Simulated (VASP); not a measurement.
A run of VASP 6.6.1 is set up as follows.

File POSCAR:

```
GaN
1.0
    0.0000000000      2.1085152350      2.1085152350
    2.1085152350      0.0000000000      2.1085152350
    2.1085152350      2.1085152350      0.0000000000
Ga N
1 1
Direct
    0.0000000000      0.0000000000      0.0000000000
    0.5000000000      0.5000000000      0.5000000000
```

INCAR.step1

```
SYSTEM = GaN
PREC = Accurate
ENCUT = 500
EDIFF = 1E-8
ISMEAR = 0
SIGMA = 0.01
LREAL = .FALSE.
LASPH = .TRUE.
NELM = 80
ALGO = Normal
LWAVE = .TRUE.
LCHARG = .FALSE.
GGA = PE
```

The input INCAR.step2:

```
SYSTEM = GaN
PREC = Accurate
ENCUT = 500
EDIFF = 1E-8
ISMEAR = 0
SIGMA = 0.01
LREAL = .FALSE.
LASPH = .TRUE.
NELM = 1
ALGO = Exact
LWAVE = .TRUE.
LCHARG = .FALSE.
GGA = PE
NBANDS = 69
LOPTICS = .TRUE.
ISTART = 1
```

File INCAR.step3:

```
SYSTEM = GaN
PREC = Accurate
ENCUT = 500
EDIFF = 1E-8
ISMEAR = 0
SIGMA = 0.01
LREAL = .FALSE.
LASPH = .TRUE.
ALGO = EVGW0
LWAVE = .FALSE.
LCHARG = .FALSE.
GGA = PE
NELMGW = 1
NBANDS = 69
ENCUTGW = 80.0
NOMEGA = 48
PRECFOCK = Fast
ISTART = 1
NBANDSGW = 17
```

Contents of KPOINTS:

```
Automatic mesh
0
G
  4 4 4
  0 0 0
```

Potentials or basis: VASP PAW PBE potentials, release 64 (Ga_d_GW, N_GW).

Command:

```console
$ cat potpaw_PBE.64/Ga_d_GW/POTCAR potpaw_PBE.64/N_GW/POTCAR > POTCAR
$ cp INCAR.step1 INCAR
$ mpirun -np 1 vasp_std > vasp.out
$ cp INCAR.step2 INCAR
$ mpirun -np 1 vasp_std > vasp.out
$ cp INCAR.step3 INCAR
$ mpirun -np 1 vasp_std > vasp.out
```

Estimate the quasiparticle gap.

1.53 eV.

Estimate the least direct quasiparticle gap.

3.64 eV.

What does it give for the band gap on the k mesh, mean-field level?

0.72 eV, indirect (least direct gap 2.80 eV).

Caveat: the k points lie up to 0.65 Å⁻¹ apart; screening cutoff and mesh are small and nothing is extrapolated, so the quasiparticle values aren't converged. A k mesh can miss the band edges.

The VASP run behind this (2 atoms in its input) took 1.7 min of wall time on one MPI rank of Intel Xeon 8259CL. The host was shared with other jobs, which can slow a run.

Checking the settings:

There is a warning in the output of the VASP run above:

```
Automatic setting of frequency mesh for GW failed. Frequency mesh
properly not suitable for determining QP energies. Consider
increasing number of kpoints.
```

The frequency grid, with NOMEGA = 48 and OMEGAMAX left to VASP, is too coarse for a Kohn–Sham gap of 0.72 eV. The warning speaks of k-points, but it appears when OMEGAMAX/NOMEGA is more than about half the Kohn–Sham gap, and a denser frequency grid ends it on the same k mesh.

The run was repeated with these lines in the INCAR, all else as before:

```
NOMEGA = 96
OMEGAMAX = 30
```

The warning no longer appears. A third run, with NOMEGA = 192, tests whether that is enough.

|  | first run | second run | third run |
| --- | --- | --- | --- |
| quasiparticle gap (eV) | 1.53 | 1.55 | 1.53 |
| least direct quasiparticle gap (eV) | 3.64 | 3.62 | 3.61 |

Here the coarse grid did little harm: the three values of the gap lie within 0.02 eV, and those of the direct gap within 0.03 eV. That could only be known by checking. The k mesh, the bands and the response cutoff are unchanged, so this says nothing about their convergence.

All runs used VASP 6.6.1, the later ones in a build with local bug fixes that don't change this comparison. The second took 25 s on one core of an Intel Xeon 6975P-C, on a shared host.
